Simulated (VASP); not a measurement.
# AlP in VASP: a series of runs

The runs below take AlP through single point, with PBE.

Program: VASP 6.6.1. These are calculated values, not measurements. Logs are shortened: lines on timing, memory, paths and dates and some standing lists are left out, and cuts for length are marked.

### 1 The cell of the first run

The cell holds a slab with vacuum, 4 atoms: a = 3.854 Å, b = 3.854 Å, c = 10.088 Å, α = 90.00°, β = 90.00°, γ = 90.00°.

### 2 Single point, PBE

Input file INCAR:

```
SYSTEM = AlP
PREC = Accurate
ENCUT = 400
EDIFF = 1E-6
ISMEAR = 0
SIGMA = 0.1
LREAL = .FALSE.
LASPH = .TRUE.
NELM = 120
ALGO = Normal
ISIF = 2
LWAVE = .FALSE.
LCHARG = .FALSE.
LDIPOL = .TRUE.
IDIPOL = 3
DIPOL = 0.5 0.5 0.500
GGA = PE
NBANDS = 16
GGA_COMPAT = .FALSE.
NELMDL = -8
```

Input file KPOINTS:

```
Automatic mesh
0
G
  4 4 1
  0 0 0
```

Input file POSCAR:

```
AlP
1.0
    3.8544390000      0.0000000000      0.0000000000
    0.0000000000      3.8544390000      0.0000000000
    0.0000000000      0.0000000000     10.0882499319
Al P
2 2
Direct
    0.0000000000      0.0000000000      0.2973756618
    0.5000000000      0.5000000000      0.5675414461
    1.0000000000      0.5000000000      0.4324585539
    0.5000000000      0.0000000000      0.7026243382
```

Potentials or basis: VASP PAW PBE potentials, release 64 (Al, P).

The run is started by

```console
> cat potpaw_PBE.64/Al/POTCAR potpaw_PBE.64/P/POTCAR > POTCAR
> mpirun -np 1 vasp_std > vasp.out
```

OUTCAR:

```text
SYSTEM = AlP
   PREC = Accurate
   ENCUT = 400
   EDIFF = 1E-6
   ISMEAR = 0
   LREAL = .FALSE.
   LASPH = .TRUE.
   NELM = 120
   ISIF = 2
   GGA = PE
   NELMDL = -8

 ion  position               nearest neighbor table
   1  0.000  0.000  0.297-   3 2.36   3 2.36
   2  0.500  0.500  0.568-   4 2.36   4 2.36   3 2.36   3 2.36
   3  0.000  0.500  0.432-   1 2.36   1 2.36   2 2.36   2 2.36
   4  0.500  0.000  0.703-   2 2.36   2 2.36

  LATTYP: Found a simple tetragonal cell.
 ALAT       =     3.8544390000
 C/A-ratio  =     2.6173069367

  Lattice vectors:

 A1 = (   3.8544390000,   0.0000000000,   0.0000000000)
 A2 = (   0.0000000000,   3.8544390000,   0.0000000000)
 A3 = (   0.0000000000,   0.0000000000,  10.0882499319)

Analysis of symmetry for initial positions (statically):
=====================================================================
 Subroutine PRICEL returns:
 Original cell was already a primitive cell.

 Routine SETGRP: Setting up the symmetry group for a
 simple tetragonal supercell.

 Subroutine GETGRP returns: Found  4 space group operations
 (whereof  4 operations were pure point group operations)
 out of a pool of 16 trial point group operations.

The static configuration has the point symmetry C_2v.

Analysis of symmetry for dynamics (positions and initial velocities):
=====================================================================
 Subroutine PRICEL returns:
 Original cell was already a primitive cell.

 Routine SETGRP: Setting up the symmetry group for a
 simple tetragonal supercell.

 Subroutine GETGRP returns: Found  4 space group operations
 (whereof  4 operations were pure point group operations)
 out of a pool of 16 trial point group operations.

The dynamic configuration has the point symmetry C_2v.

 Subroutine INISYM returns: Found  4 space group operations
 (whereof  4 operations are pure point group operations),
 and found     1 'primitive' translations

----------------------------------------------------------------------------------------

                                     Primitive cell

  volume of cell :     149.8781

  direct lattice vectors                    reciprocal lattice vectors
     3.854439000  0.000000000  0.000000000     0.259441127  0.000000000  0.000000000
     0.000000000  3.854439000  0.000000000     0.000000000  0.259441127  0.000000000
     0.000000000  0.000000000 10.088249932     0.000000000  0.000000000  0.099125221

  length of vectors
     3.854439000  3.854439000 10.088249932     0.259441127  0.259441127  0.099125221

  position of ions in fractional coordinates (direct lattice)
[... 77 lines left out ...]
   PSTRESS=    0.0 pullay stress
   NELECT =      16.0000    total number of electrons
   NUPDOWN=      -1.0000    fix difference up-down
   EMIN   =  10.00;   EMAX   =-10.00  energy-range for DOS
   EFERMI =   0.00;   METHOD = LEGACY
   ISMEAR =     0;   SIGMA  =   0.10  broadening in eV -4-tet -1-fermi 0-gaus
   EFERMI_NEDOS =   21; number of points for ismear=-14 and -15
   IALGO  =     38    algorithm
   IMIX   =      4    mixing-type and parameters
     AMIX     =   0.40;   BMIX     =  1.00
     AMIX_MAG =   1.60;   BMIX_MAG =  1.00
  volume/ion in A,a.u.               =      37.47       252.86
  Fermi-wavevector in a.u.,A,eV,Ry     =   0.776608  1.467577  8.205955  0.603121
  Thomas-Fermi vector in A             =   1.879122
   LORBIT       =      0    0 simple, 1 ext, 2 COOP (PROOUT), +10 PAW based schemes
   GGA     = PE    functional components
   LHFCALC =     F    Hartree Fock is set to
   AEXX    =    0.0000 exact exchange contribution
   IVDW    =     0    specifies the selected vdW correction
   LEPSILON=     F    determine dielectric tensor
   LRPA    =     F    only Hartree local field effects (RPA)
 non-spin polarized calculation
 Gauss-broadening in eV      SIGMA  =   0.10
  energy-cutoff  :      400.00
  volume of cell :      149.88
 maximum number of plane-waves:      2733
 NGX is ok and might be reduce to    28
   NGX = 13   NGY = 13   NGZ = 33

 number of electron      16.0000004 magnetization

 dipolmoment           0.000000      0.000000      0.163559 electrons x Angstroem

 Free energy of the ion-electron system (eV)
  ---------------------------------------------------
  ext. energy  EPLUGINS =         0.00000000
  ---------------------------------------------------
  free energy    TOTEN  =       -16.67886762 eV

  energy without entropy =      -16.66522784  energy(sigma->0) =      -16.67204773

 E-fermi :   0.4731     XC(G=0):  -6.4706

 val. band max:        0.4392296619   @ k =   0.0000   0.5000   0.0000
 cond. band min:       0.5502881480   @ k =   0.2500   0.2500   0.0000
 fundamental gap:      0.1110584861
 Fermi energy:         0.4730996281

 k-point     1 :       0.0000    0.0000    0.0000
  band No.  band energies     occupation
      1     -11.1035      2.00000
      2      -8.9370      2.00000
      3      -4.5629      2.00000
      4      -1.7664      2.00000
      5      -1.6768      2.00000
      6      -1.1521      2.00000
[... 148 lines left out ...]
      3      -4.9567      2.00000
      4      -4.7541      2.00000
      5      -2.6577      2.00000
      6      -2.2364      2.00000
[... 8 lines left out ...]
     15       6.0318      0.00000
     16       7.0943      0.00000

------------------------ aborting loop because EDIFF is reached ----------------------------------------

 vacuum level on the upper side and lower side of the slab       (xc-potential included)        -0.337        -3.059

  FORCE on cell =-STRESS in cart. coord.  units (eV):
  Direction    XX          YY          ZZ          XY          YZ          ZX
  --------------------------------------------------------------------------------------
  -------------------------------------------------------------------------------------
  Total       -0.9699161     -0.5988274      0.2708019      0.0000000      0.0000000      0.0000000
  in kB      -10.3682758     -6.4013868      2.8948373      0.0000000      0.0000000      0.0000000
  external PRESSURE =      -4.6249418 kB  Pullay stress =       0.0000000 kB

 VOLUME and BASIS-vectors are now :
 -----------------------------------------------------------------------------
  energy-cutoff  :      400.00
  volume of cell :      149.88
      direct lattice vectors                 reciprocal lattice vectors
     3.854439000  0.000000000  0.000000000     0.259441127  0.000000000  0.000000000
     0.000000000  3.854439000  0.000000000     0.000000000  0.259441127  0.000000000
     0.000000000  0.000000000 10.088249932     0.000000000  0.000000000  0.099125221

 POSITION                                       TOTAL-FORCE (eV/Angst)
 -----------------------------------------------------------------------------------
      0.00000      0.00000      3.00000         0.000000      0.000000      0.126840
      1.92722      1.92722      5.72550         0.000000      0.000000      1.037566
      0.00000      1.92722      4.36275         0.000000      0.000000     -0.794060
      1.92722      0.00000      7.08825         0.000000      0.000000     -0.370346
 -----------------------------------------------------------------------------------
    total drift:                               -0.000000     -0.000000      0.032129

  FREE ENERGIE OF THE ION-ELECTRON SYSTEM (eV)
  ---------------------------------------------------
  free  energy   TOTEN  =       -16.6788676229 eV

  energy  without entropy=      -16.6652278375  energy(sigma->0) =      -16.67204773

 vacuum level on the upper side and lower side of the slab         5.472         2.625
```

OSZICAR:

```text
N       E                     dE             d eps       ncg     rms          rms(c)
DAV:   1     0.433555460573E+02    0.43356E+02   -0.45748E+03   288   0.610E+02
DAV:   2    -0.130504533048E+02   -0.56406E+02   -0.50521E+02   392   0.111E+02
DAV:   3    -0.178492992059E+02   -0.47988E+01   -0.47484E+01   400   0.342E+01
DAV:   4    -0.179683318497E+02   -0.11903E+00   -0.11899E+00   384   0.646E+00
DAV:   5    -0.179725895556E+02   -0.42577E-02   -0.42577E-02   472   0.118E+00
DAV:   6    -0.179726667231E+02   -0.77168E-04   -0.77167E-04   384   0.130E-01
DAV:   7    -0.179726682571E+02   -0.15340E-05   -0.15341E-05   456   0.193E-02
DAV:   8    -0.179726682766E+02   -0.19496E-07   -0.19576E-07   296   0.206E-03    0.632E+00
DAV:   9    -0.177238103066E+02    0.24886E+00   -0.17346E+00   336   0.865E+00    0.501E+00
DAV:  10    -0.167869324751E+02    0.93688E+00   -0.15860E+00   352   0.702E+00    0.335E+00
DAV:  11    -0.166843548837E+02    0.10258E+00   -0.28145E-01   360   0.284E+00    0.109E+00
DAV:  12    -0.166826854470E+02    0.16694E-02   -0.51555E-02   368   0.127E+00    0.386E-01
DAV:  13    -0.166782513272E+02    0.44341E-02   -0.59687E-03   352   0.521E-01    0.148E-01
DAV:  14    -0.166785523803E+02   -0.30105E-03   -0.14881E-03   304   0.210E-01    0.114E-01
DAV:  15    -0.166787859838E+02   -0.23360E-03   -0.26489E-04   304   0.861E-02    0.437E-02
DAV:  16    -0.166788587494E+02   -0.72766E-04   -0.17101E-04   312   0.697E-02    0.260E-02
DAV:  17    -0.166788676609E+02   -0.89116E-05   -0.42973E-05   336   0.342E-02    0.212E-02
DAV:  18    -0.166788678999E+02   -0.23894E-06   -0.15982E-05   296   0.255E-02    0.796E-03
DAV:  19    -0.166788676229E+02    0.27697E-06   -0.16211E-06   384   0.682E-03
   1 F= -.16678868E+02 E0= -.16672048E+02  d E =-.136398E-01
```

stdout:

```text
POSCAR found type information on POSCAR AlP
 POSCAR found :  2 types and       4 ions
 scaLAPACK will be used
 LDA part: xc-table for (Slater+PW92), standard interpolation
 POSCAR, INCAR and KPOINTS ok, starting setup
 FFT: planning ... GRIDC
[... 29 lines left out ...]
|                                                                             |
|     of the dipole correction is larger 1E-1, which could mean that your     |
|     workfunction is not accurate as there is no field free region in        |
|     your cell. Please consider either increasing the size of your cell      |
|     along the dipole correction (vacuum dimension) or perhaps               |
|     increasing the precision of your calculation.                           |
|                                                                             |
 -----------------------------------------------------------------------------
```

It took 32 s on 1 thread of Intel Xeon 8259CL, shared host; peak memory 0.21 GiB.

Results:

- Free energy: -16.6789 eV
- Largest force: 1.038 eV/Å
- Band gap on the k mesh: 0.11 eV (least direct gap 0.40 eV)

Forces in eV/Å, atoms in the order of the input:
```
Al   0.000  0.000  0.127
Al   0.000  0.000  1.038
P    0.000  0.000 -0.794
P    0.000  0.000 -0.370
```

Levels at points of the mesh, in eV from the valence-band top:
```csv
k point,band 4,band 5,band 6,band 7,band 8,band 9,band 10,band 11,band 12,band 13
"(0.00, 0.00, 0.00)",-2.21,-2.12,-1.59,-0.50,-0.02,0.83,2.03,2.50,3.78,4.29
"(0.50, 0.00, 0.00)",-4.40,-1.62,-1.46,-1.03,-0.45,0.76,0.78,3.11,4.04,5.27
"(0.00, 0.50, 0.00)",-4.95,-2.26,-1.57,-1.54,0.00,1.23,2.85,3.46,4.04,4.59
"(0.50, 0.50, 0.00)",-5.19,-3.10,-2.68,-1.15,-1.09,0.34,0.43,3.12,3.25,4.42
```

[end of part 1 of 2]

A closer look at the VASP input:

The output of one of the VASP runs behind these results (AlP, PBE, 4×4×1 mesh) holds a warning:

```
The minimum charge density times volume of the cell along the axis
of the dipole correction is larger 1E-1, which could mean that your
workfunction is not accurate as there is no field free region in
your cell. Please consider either increasing the size of your cell
along the dipole correction (vacuum dimension) or perhaps
increasing the precision of your calculation.
```

The vacuum is too thin. The density hasn't died away where the dipole correction puts its step in the potential, so the correction isn't reliable.

The run was repeated with 8 Å more vacuum around the slab, and nothing else changed.

The warning no longer appears.

|  | first run | second run |
| --- | --- | --- |
| dipole moment along the normal (e·Å) | 0.164 | 0.146 |
| energy per atom, σ → 0 (eV) | -4.1680 | -4.1698 |
| largest force on an atom (eV/Å) | 1.038 | 1.046 |

With the change the dipole moment falls by 0.018 e·Å. As far as this setting goes, the second run's values are the better ones. The other settings are as before, and weren't tested. The second run is a new one, and none of those above.

Both runs used VASP 6.6.1, the later one in a build with local bug fixes that don't change this comparison. The second took 29 s on one core of an Intel Xeon 6975P-C, on a shared host.
